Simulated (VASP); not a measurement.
# AlAs in VASP: notebook

The runs below take AlAs through work function, with PBEsol.

Everything below comes from runs of VASP 6.6.1. Logs are shortened: lines on timing, memory, paths and dates and some standing lists are left out, and cuts for length are marked.

### Step 1. The slab as given

The cell holds a slab with vacuum, 14 atoms: a = 5.661 Å, b = 4.003 Å, c = 28.008 Å, α = 90.00°, β = 90.00°, γ = 90.00°.

### Step 2. Work function, PBEsol

INCAR

```
SYSTEM = AlAs
ALGO     = Normal         ! electronic algorithm
DIPOL    = 0.5 0.5 0.500
EDIFF    = 1E-6           ! SCF threshold, eV
ENCUT    = 520            ! plane-wave cutoff, eV
GGA      = PS             ! functional
IDIPOL   = 3            
ISIF     = 2              ! what is computed and relaxed
ISMEAR   = 0              ! smearing method
KPAR     = 8            
LASPH    = .True.         ! aspherical terms in the spheres
LCHARG   = .True.         ! write CHGCAR
LDIPOL   = .True.       
LREAL    = .False.        ! projectors in reciprocal space
LVACPOTAV= .True.       
LVHAR    = .True.       
LWAVE    = .False.        ! write WAVECAR
NELM     = 100            ! most SCF steps
PREC     = Accurate       ! precision mode
SIGMA    = 0.05           ! smearing width, eV
```

KPOINTS

```
k-points
0
Gamma
  4 6 1
  0 0 0
```

POSCAR

```
AlAs
1.0
    5.6608000000      0.0000000000      0.0000000000
    0.0000000000      4.0027900670      0.0000000000
    0.0000000000      0.0000000000     28.0083702010
Al As
7 7
Direct
    0.5000000000      0.5000000000      0.2856289010
    0.0000000000      0.0000000000      0.3570859340
    0.5000000000      0.5000000000      0.4285429670
    0.0000000000      0.0000000000      0.5000000000
    0.5000000000      0.5000000000      0.5714570330
    0.0000000000      1.0000000000      0.6429140660
    0.5000000000      0.5000000000      0.7143710990
    0.7500000000      0.0000000000      0.2856289010
    0.2500000000      0.5000000000      0.3570859340
    0.7500000000      0.0000000000      0.4285429670
    0.2500000000      0.5000000000      0.5000000000
    0.7500000000      0.0000000000      0.5714570330
    0.2500000000      0.5000000000      0.6429140660
    0.7500000000      0.0000000000      0.7143710990
```

Potentials or basis: VASP PAW PBE potentials, release 64 (Al, As).

The run is started by

```console
> cat potpaw_PBE.64/Al/POTCAR potpaw_PBE.64/As/POTCAR > POTCAR
> mpirun -np 8 vasp_std > vasp.out
```

OUTCAR:

```text
SYSTEM = AlAs
   EDIFF = 1E-6
   ENCUT = 520
   GGA = PS
   ISIF = 2
   ISMEAR = 0
   LASPH = .True.
   LREAL = .False.
   NELM = 100
   PREC = Accurate

 ion  position               nearest neighbor table
   1  0.500  0.500  0.286-   8 2.45   8 2.45   9 2.45
   2  0.000  0.000  0.357-   9 2.45   9 2.45   8 2.45  10 2.45
   3  0.500  0.500  0.429-  10 2.45  10 2.45  11 2.45   9 2.45
   4  0.000  0.000  0.500-  11 2.45  11 2.45  12 2.45  10 2.45
   5  0.500  0.500  0.571-  12 2.45  12 2.45  13 2.45  11 2.45
   6  0.000  0.000  0.643-  13 2.45  13 2.45  14 2.45  12 2.45
   7  0.500  0.500  0.714-  14 2.45  14 2.45  13 2.45
   8  0.750  0.000  0.286-   1 2.45   1 2.45   2 2.45
   9  0.250  0.500  0.357-   2 2.45   2 2.45   1 2.45   3 2.45
  10  0.750  0.000  0.429-   3 2.45   3 2.45   4 2.45   2 2.45
  11  0.250  0.500  0.500-   4 2.45   4 2.45   5 2.45   3 2.45
  12  0.750  0.000  0.571-   5 2.45   5 2.45   6 2.45   4 2.45
  13  0.250  0.500  0.643-   6 2.45   6 2.45   7 2.45   5 2.45
  14  0.750  0.000  0.714-   7 2.45   7 2.45   6 2.45

  LATTYP: Found a simple orthorhombic cell.
 ALAT       =     4.0027900670
 B/A-ratio  =     1.4142135624
 C/A-ratio  =     6.9972118778

  Lattice vectors:

 A1 = (   0.0000000000,  -4.0027900670,   0.0000000000)
 A2 = (   5.6608000000,   0.0000000000,   0.0000000000)
 A3 = (   0.0000000000,   0.0000000000,  28.0083702010)

Analysis of symmetry for initial positions (statically):
=====================================================================
 Subroutine PRICEL returns:
 Original cell was already a primitive cell.

 Routine SETGRP: Setting up the symmetry group for a
 simple orthorhombic supercell.

 Subroutine GETGRP returns: Found  4 space group operations
 (whereof  4 operations were pure point group operations)
 out of a pool of  8 trial point group operations.

The static configuration has the point symmetry C_2v.

Analysis of symmetry for dynamics (positions and initial velocities):
=====================================================================
 Subroutine PRICEL returns:
 Original cell was already a primitive cell.

 Routine SETGRP: Setting up the symmetry group for a
 simple orthorhombic supercell.

 Subroutine GETGRP returns: Found  4 space group operations
 (whereof  4 operations were pure point group operations)
 out of a pool of  8 trial point group operations.

The dynamic configuration has the point symmetry C_2v.

 Subroutine INISYM returns: Found  4 space group operations
 (whereof  4 operations are pure point group operations),
 and found     1 'primitive' translations

----------------------------------------------------------------------------------------

                                     Primitive cell

  volume of cell :     634.6415

  direct lattice vectors                    reciprocal lattice vectors
     5.660800000  0.000000000  0.000000000     0.176653477  0.000000000  0.000000000
     0.000000000  4.002790067  0.000000000     0.000000000  0.249825742  0.000000000
     0.000000000  0.000000000 28.008370201     0.000000000  0.000000000  0.035703613

  length of vectors
     5.660800000  4.002790067 28.008370201     0.176653477  0.249825742  0.035703613

  position of ions in fractional coordinates (direct lattice)
     0.500000000  0.500000000  0.285628901
     0.000000000  0.000000000  0.357085934
     0.500000000  0.500000000  0.428542967
     0.000000000  0.000000000  0.500000000
     0.500000000  0.500000000  0.571457033
     0.000000000  0.000000000  0.642914066
     0.500000000  0.500000000  0.714371099
     0.750000000  0.000000000  0.285628901
     0.250000000  0.500000000  0.357085934
     0.750000000  0.000000000  0.428542967
     0.250000000  0.500000000  0.500000000
     0.750000000  0.000000000  0.571457033
     0.250000000  0.500000000  0.642914066
     0.750000000  0.000000000  0.714371099

  ion indices of the primitive-cell ions
   primitive index   ion index
                 1           1
                 2           2
                 3           3
                 4           4
                 5           5
                 6           6
[... 22 lines left out ...]
     0.000000000  0.000000000  0.035703613     0.000000000  0.000000000  1.000000000

  Length of vectors
     0.044163369  0.041637624  0.035703613

  Shift w.r.t. Gamma in fractional coordinates (k-lattice)
     0.000000000  0.000000000  0.000000000

 Subroutine IBZKPT returns following result:
 ===========================================

 Found     12 irreducible k-points:

 Following reciprocal coordinates:
            Coordinates               Weight
  0.000000  0.000000  0.000000      1.000000
  0.250000  0.000000  0.000000      2.000000
  0.500000  0.000000  0.000000      1.000000
  0.000000  0.166667  0.000000      2.000000
  0.250000  0.166667  0.000000      4.000000
  0.500000  0.166667  0.000000      2.000000
  0.000000  0.333333  0.000000      2.000000
  0.250000  0.333333  0.000000      4.000000
  0.500000  0.333333  0.000000      2.000000
  0.000000  0.500000  0.000000      1.000000
  0.250000  0.500000  0.000000      2.000000
  0.500000  0.500000  0.000000      1.000000
   k-points           NKPTS =     12   k-points in BZ     NKDIM =     12   number of bands    NBANDS=     36
   number of dos      NEDOS =    301   number of ions     NIONS =     14
   total plane-waves  NPLWV = 264600
   dimension x,y,z NGX =    42 NGY =   30 NGZ =  210
   dimension x,y,z NGXF=    84 NGYF=   60 NGZF=  420
   ions per type =               7   7
   NGX,Y,Z   is equivalent  to a cutoff of  12.33, 12.46, 12.46 a.u.
   NGXF,Y,Z  is equivalent  to a cutoff of  24.67, 24.92, 24.93 a.u.
 SYSTEM =  AlAs
   PREC   = accura    normal or accurate (medium, high low for compatibility)
   ISTART =      0    job   : 0-new  1-cont  2-samecut
   ICHARG =      2    charge: 1-file 2-atom 10-const
   ISPIN  =      1    spin polarized calculation?
   LNONCOLLINEAR =      F non collinear calculations
   LSORBIT =      F    spin-orbit coupling
   LASPH  =      T    aspherical Exc in radial PAW
   ENCUT  =  520.0 eV  38.22 Ry    6.18 a.u.  10.53  7.44 52.08*2*pi/ulx,y,z
   NELM   =    100;   NELMIN=  2; NELMDL= -5     # of ELM steps
   EDIFF  = 0.1E-05   stopping-criterion for ELM
   LREAL  =      F    real-space projection
   EDIFFG = 0.1E-04   stopping-criterion for IOM
   NSW    =      0    number of steps for IOM
   IBRION =     -1    ionic relax: 0-MD 1-quasi-New 2-CG
   NFREE  =      0    steps in history (QN), initial steepest desc. (CG)
   ISIF   =      2    stress and relaxation
   ISYM   =      2    0-nonsym 1-usesym 2-fastsym
   POTIM  = 0.5000    time-step for ionic-motion
   TEBEG  =    0.0;   TEEND  =   0.0 temperature during run
   PSTRESS=    0.0 pullay stress
   NELECT =      56.0000    total number of electrons
   NUPDOWN=      -1.0000    fix difference up-down
   EMIN   =  10.00;   EMAX   =-10.00  energy-range for DOS
   EFERMI =   0.00;   METHOD = LEGACY
   ISMEAR =     0;   SIGMA  =   0.05  broadening in eV -4-tet -1-fermi 0-gaus
   EFERMI_NEDOS =   21; number of points for ismear=-14 and -15
   IALGO  =     38    algorithm
   IMIX   =      4    mixing-type and parameters
     AMIX     =   0.40;   BMIX     =  1.00
     AMIX_MAG =   1.60;   BMIX_MAG =  1.00
  volume/ion in A,a.u.               =      45.33       305.91
  Fermi-wavevector in a.u.,A,eV,Ry     =   0.728833  1.377295  7.227381  0.531198
  Thomas-Fermi vector in A             =   1.820405
   LORBIT       =      0    0 simple, 1 ext, 2 COOP (PROOUT), +10 PAW based schemes
   GGA     = PS    functional components
   LHFCALC =     F    Hartree Fock is set to
   AEXX    =    0.0000 exact exchange contribution
   IVDW    =     0    specifies the selected vdW correction
   LEPSILON=     F    determine dielectric tensor
   LRPA    =     F    only Hartree local field effects (RPA)
 non-spin polarized calculation
 Gauss-broadening in eV      SIGMA  =   0.05
  energy-cutoff  :      520.00
  volume of cell :      634.64
 maximum number of plane-waves:     17159
   NGX = 21   NGY = 15   NGZ =105

 number of electron      56.0000007 magnetization

 dipolmoment           0.000000      0.000000      0.000000 electrons x Angstroem

 Free energy of the ion-electron system (eV)
  ---------------------------------------------------
  ext. energy  EPLUGINS =         0.00000000
  ---------------------------------------------------
  free energy    TOTEN  =       -66.67964974 eV

  energy without entropy =      -66.67964974  energy(sigma->0) =      -66.67964974

 E-fermi :  -0.1539     XC(G=0):  -5.1636

 val. band max:       -0.4211057646   @ k =   0.5000   0.5000   0.0000
 cond. band min:       0.1955180485   @ k =   0.5000   0.5000   0.0000
 fundamental gap:      0.6166238130
 Fermi energy:        -0.1539137316

 k-point     1 :       0.0000    0.0000    0.0000
  band No.  band energies     occupation
      1     -12.3485      2.00000
      2     -11.9912      2.00000
      3     -11.4860      2.00000
      4     -10.8605      2.00000
      5     -10.5383      2.00000
      6     -10.2805      2.00000
[... 457 lines left out ...]
     35       3.5042      0.00000
     36       3.6875      0.00000

------------------------ aborting loop because EDIFF is reached ----------------------------------------

  FORCE on cell =-STRESS in cart. coord.  units (eV):
  Direction    XX          YY          ZZ          XY          YZ          ZX
  --------------------------------------------------------------------------------------
  -------------------------------------------------------------------------------------
  Total       -2.0493987     -1.3461502      1.2790924      0.0000000      0.0000000      0.0000000
  in kB       -5.1737873     -3.3984090      3.2291189      0.0000000      0.0000000      0.0000000
  external PRESSURE =      -1.7810258 kB  Pullay stress =       0.0000000 kB

 VOLUME and BASIS-vectors are now :
 -----------------------------------------------------------------------------
  energy-cutoff  :      520.00
  volume of cell :      634.64
      direct lattice vectors                 reciprocal lattice vectors
     5.660800000  0.000000000  0.000000000     0.176653477  0.000000000  0.000000000
     0.000000000  4.002790067  0.000000000     0.000000000  0.249825742  0.000000000
     0.000000000  0.000000000 28.008370201     0.000000000  0.000000000  0.035703613

 POSITION                                       TOTAL-FORCE (eV/Angst)
 -----------------------------------------------------------------------------------
      2.83040      2.00140      8.00000         1.149375      0.000000      1.318618
      0.00000      0.00000     10.00140        -0.395520      0.000000      0.126948
      2.83040      2.00140     12.00279         0.314428     -0.000000      0.101957
      0.00000      0.00000     14.00419        -0.176725      0.000000      0.000000
      2.83040      2.00140     16.00558         0.314428     -0.000000     -0.101957
      0.00000      0.00000     18.00698        -0.395520      0.000000     -0.126948
      2.83040      2.00140     20.00837         1.149375      0.000000     -1.318618
      4.24560      0.00000      8.00000        -0.383857      0.000000     -1.248802
      1.41520      2.00140     10.00140        -0.548645      0.000000     -0.476273
      4.24560      0.00000     12.00279         0.006342      0.000000      0.065906
      1.41520      2.00140     14.00419        -0.107522      0.000000      0.000000
      4.24560      0.00000     16.00558         0.006342      0.000000     -0.065906
      1.41520      2.00140     18.00698        -0.548645      0.000000      0.476273
      4.24560      0.00000     20.00837        -0.383857     -0.000000      1.248802
 -----------------------------------------------------------------------------------
    total drift:                                0.000157      0.000000     -0.000000

  FREE ENERGIE OF THE ION-ELECTRON SYSTEM (eV)
  ---------------------------------------------------
  free  energy   TOTEN  =       -66.6796497444 eV

  energy  without entropy=      -66.6796497444  energy(sigma->0) =      -66.67964974

 vacuum level on the upper side and lower side of the slab         4.382         4.382
```

Wall time 2.4 min (8 MPI ranks of AMD EPYC 7R13 (Zen 3), shared host); peak memory 0.7 GiB.

Results:

* Free energy: -66.6796 eV
* Largest force: 1.749 eV/Å
* Band gap on the k mesh: 0.62 eV, direct
* Ionisation potential of the upper face: 4.80 eV

Forces in eV/Å, atoms in the order of the input:
```
Al   1.149  0.000  1.319
Al  -0.396  0.000  0.127
Al   0.314  0.000  0.102
Al  -0.177  0.000  0.000
Al   0.314  0.000 -0.102
Al  -0.396  0.000 -0.127
Al   1.149  0.000 -1.319
As  -0.384  0.000 -1.249
As  -0.549  0.000 -0.476
As   0.006  0.000  0.066
As  -0.108  0.000  0.000
As   0.006  0.000 -0.066
As  -0.549  0.000  0.476
As  -0.384  0.000  1.249
```

Levels at points of the mesh, in eV from the valence-band top:
| k point | band 26 | band 27 | band 28 | band 29 | band 30 | band 31 |
| --- | --- | --- | --- | --- | --- | --- |
| (0.00, 0.00, 0.00) | -0.14 | -0.12 | -0.09 | 0.66 | 1.29 | 1.57 |
| (0.50, 0.00, 0.00) | -0.69 | -0.29 | -0.18 | 0.91 | 1.01 | 2.27 |
| (0.00, 0.50, 0.00) | -1.55 | -0.24 | -0.05 | 0.73 | 0.92 | 1.43 |
| (0.50, 0.50, 0.00) | -1.18 | -0.35 | 0.00 | 0.62 | 1.00 | 2.71 |

Caveat: the PAW data sets were made with another functional, which shifts forces and pressure a little.

### Step 3. Work function, PBEsol

This run uses another cell than the first one, of 27.53 Å³/atom, 0.607 times its volume.

INCAR is that of step 2.

KPOINTS is that of step 2.

POSCAR

```
AlAs
1.0
    5.6608000000      0.0000000000      0.0000000000
    0.0000000000      4.0027900670      0.0000000000
    0.0000000000      0.0000000000     17.0083702024
Al As
7 7
Direct
    0.5000000000      0.5000000000      0.1469864526
    0.0000000000      0.0000000000      0.2646576350
    0.5000000000      0.5000000000      0.3823288175
    0.0000000000      0.0000000000      0.5000000000
    0.5000000000      0.5000000000      0.6176711825
    0.0000000000      1.0000000000      0.7353423650
    0.5000000000      0.5000000000      0.8530135474
    0.7500000000      0.0000000000      0.1469864526
    0.2500000000      0.5000000000      0.2646576350
    0.7500000000      0.0000000000      0.3823288175
    0.2500000000      0.5000000000      0.5000000000
    0.7500000000      0.0000000000      0.6176711825
    0.2500000000      0.5000000000      0.7353423650
    0.7500000000      0.0000000000      0.8530135474
```

Potentials or basis: VASP PAW PBE potentials, release 64 (Al, As).

The run is started by

```console
> cat potpaw_PBE.64/Al/POTCAR potpaw_PBE.64/As/POTCAR > POTCAR
> mpirun -np 8 vasp_std > vasp.out
```

OUTCAR:

```text
SYSTEM = AlAs
   EDIFF = 1E-6
   ENCUT = 520
   GGA = PS
   ISIF = 2
   ISMEAR = 0
   LASPH = .True.
   LREAL = .False.
   NELM = 100
   PREC = Accurate

 ion  position               nearest neighbor table
   1  0.500  0.500  0.147-   9 2.45   8 2.45   8 2.45
   2  0.000  0.000  0.265-   8 2.45   9 2.45   9 2.45  10 2.45
   3  0.500  0.500  0.382-  10 2.45  10 2.45  11 2.45   9 2.45
   4  0.000  0.000  0.500-  11 2.45  11 2.45  12 2.45  10 2.45
   5  0.500  0.500  0.618-  12 2.45  12 2.45  11 2.45  13 2.45
   6  0.000  0.000  0.735-  14 2.45  13 2.45  13 2.45  12 2.45
[... 695 lines left out ...]
  energy-cutoff  :      520.00
  volume of cell :      385.39
      direct lattice vectors                 reciprocal lattice vectors
     5.660800000  0.000000000  0.000000000     0.176653477  0.000000000  0.000000000
     0.000000000  4.002790067  0.000000000     0.000000000  0.249825742  0.000000000
     0.000000000  0.000000000 17.008370202     0.000000000  0.000000000  0.058794581

 POSITION                                       TOTAL-FORCE (eV/Angst)
 -----------------------------------------------------------------------------------
      2.83040      2.00140      2.50000         1.151348      0.000000      1.344356
      0.00000      0.00000      4.50140        -0.405075     -0.000000      0.133225
      2.83040      2.00140      6.50279         0.312217     -0.000000      0.102921
      0.00000      0.00000      8.50419        -0.187387     -0.000000      0.000000
      2.83040      2.00140     10.50558         0.312217      0.000000     -0.102921
      0.00000      0.00000     12.50698        -0.405075     -0.000000     -0.133225
      2.83040      2.00140     14.50837         1.151348      0.000000     -1.344356
      4.24560      0.00000      2.50000        -0.378490     -0.000000     -1.249569
      1.41520      2.00140      4.50140        -0.549246     -0.000000     -0.482129
      4.24560      0.00000      6.50279         0.016292     -0.000000      0.070910
      1.41520      2.00140      8.50419        -0.106704     -0.000000      0.000000
      4.24560      0.00000     10.50558         0.016292     -0.000000     -0.070910
      1.41520      2.00140     12.50698        -0.549246     -0.000000      0.482129
      4.24560      0.00000     14.50837        -0.378490     -0.000000      1.249569
 -----------------------------------------------------------------------------------
    total drift:                                0.000208     -0.000000     -0.000000

  FREE ENERGIE OF THE ION-ELECTRON SYSTEM (eV)
  ---------------------------------------------------
  free  energy   TOTEN  =       -66.6188600419 eV

  energy  without entropy=      -66.6188599917  energy(sigma->0) =      -66.61886002
```

Run time: 62 s. Hardware: 8 MPI ranks of AMD EPYC 7R13 (Zen 3), shared host; peak memory 0.46 GiB.

Results:

```
Free energy            : -66.6189 eV
Largest force          : 1.770 eV/Å
Band gap on the k mesh : 0.33 eV, direct
```

Forces on the atoms (eV/Å):
```
Al   1.151  0.000  1.344
Al  -0.405  0.000  0.133
Al   0.312  0.000  0.103
Al  -0.187  0.000  0.000
Al   0.312  0.000 -0.103
Al  -0.405  0.000 -0.133
Al   1.151  0.000 -1.344
As  -0.378  0.000 -1.250
As  -0.549  0.000 -0.482
As   0.016  0.000  0.071
As  -0.107  0.000  0.000
As   0.016  0.000 -0.071
As  -0.549  0.000  0.482
As  -0.378  0.000  1.250
```

Levels at points of the mesh, in eV from the valence-band top:
| k point | band 26 | band 27 | band 28 | band 29 | band 30 | band 31 |
| --- | --- | --- | --- | --- | --- | --- |
| (0.00, 0.00, 0.00) | -0.24 | -0.24 | -0.08 | 0.40 | 1.33 | 1.42 |
| (0.50, 0.00, 0.00) | -0.78 | -0.47 | -0.16 | 0.57 | 1.11 | 2.21 |
| (0.00, 0.50, 0.00) | -1.64 | -0.42 | -0.03 | 0.40 | 1.00 | 1.34 |
| (0.50, 0.50, 0.00) | -1.30 | -0.50 | 0.00 | 0.33 | 1.06 | 2.54 |

Caveat: the PAW data sets were made with another functional, which shifts forces and pressure a little. Expect the measured gap to be larger: semilocal functionals such as PBEsol lack the derivative discontinuity.

(Continued in part 2 of 2.)

Refining the calculation:

The output of one of the VASP runs behind these results (AlAs, PBEsol, 4×6×1 mesh) holds a warning:

```
The minimum charge density times volume of the cell along the axis
of the dipole correction is larger 1E-1, which could mean that your
workfunction is not accurate as there is no field free region in
your cell. Please consider either increasing the size of your cell
along the dipole correction (vacuum dimension) or perhaps
increasing the precision of your calculation.
```

The vacuum is too thin. The density hasn't died away where the dipole correction puts its step in the potential, so the correction isn't reliable.

The run was repeated with 8 Å more vacuum around the slab, and nothing else changed.

The warning no longer appears.

|  | first run | second run |
| --- | --- | --- |
| gap on the k mesh (eV) | 0.33 | 0.62 |
| energy per atom, σ → 0 (eV) | -4.7585 | -4.7628 |
| largest force on an atom (eV/Å) | 1.770 | 1.749 |

With the change the gap rises by 0.29 eV and the energy per atom falls by 0.0043 eV. As far as this setting goes, the second run's values are the better ones. The other settings are as before, and weren't tested. A separate warning, that VASP found no points to average the vacuum level over, does appear in the second run's output, so the level should be checked against the potential. The second run is a new one, and none of those above.

Both runs used VASP 6.6.1, the later one in a build with local bug fixes that don't change this comparison. The second took 7.3 min on one core of an Intel Xeon Platinum 8375C, on a shared host.
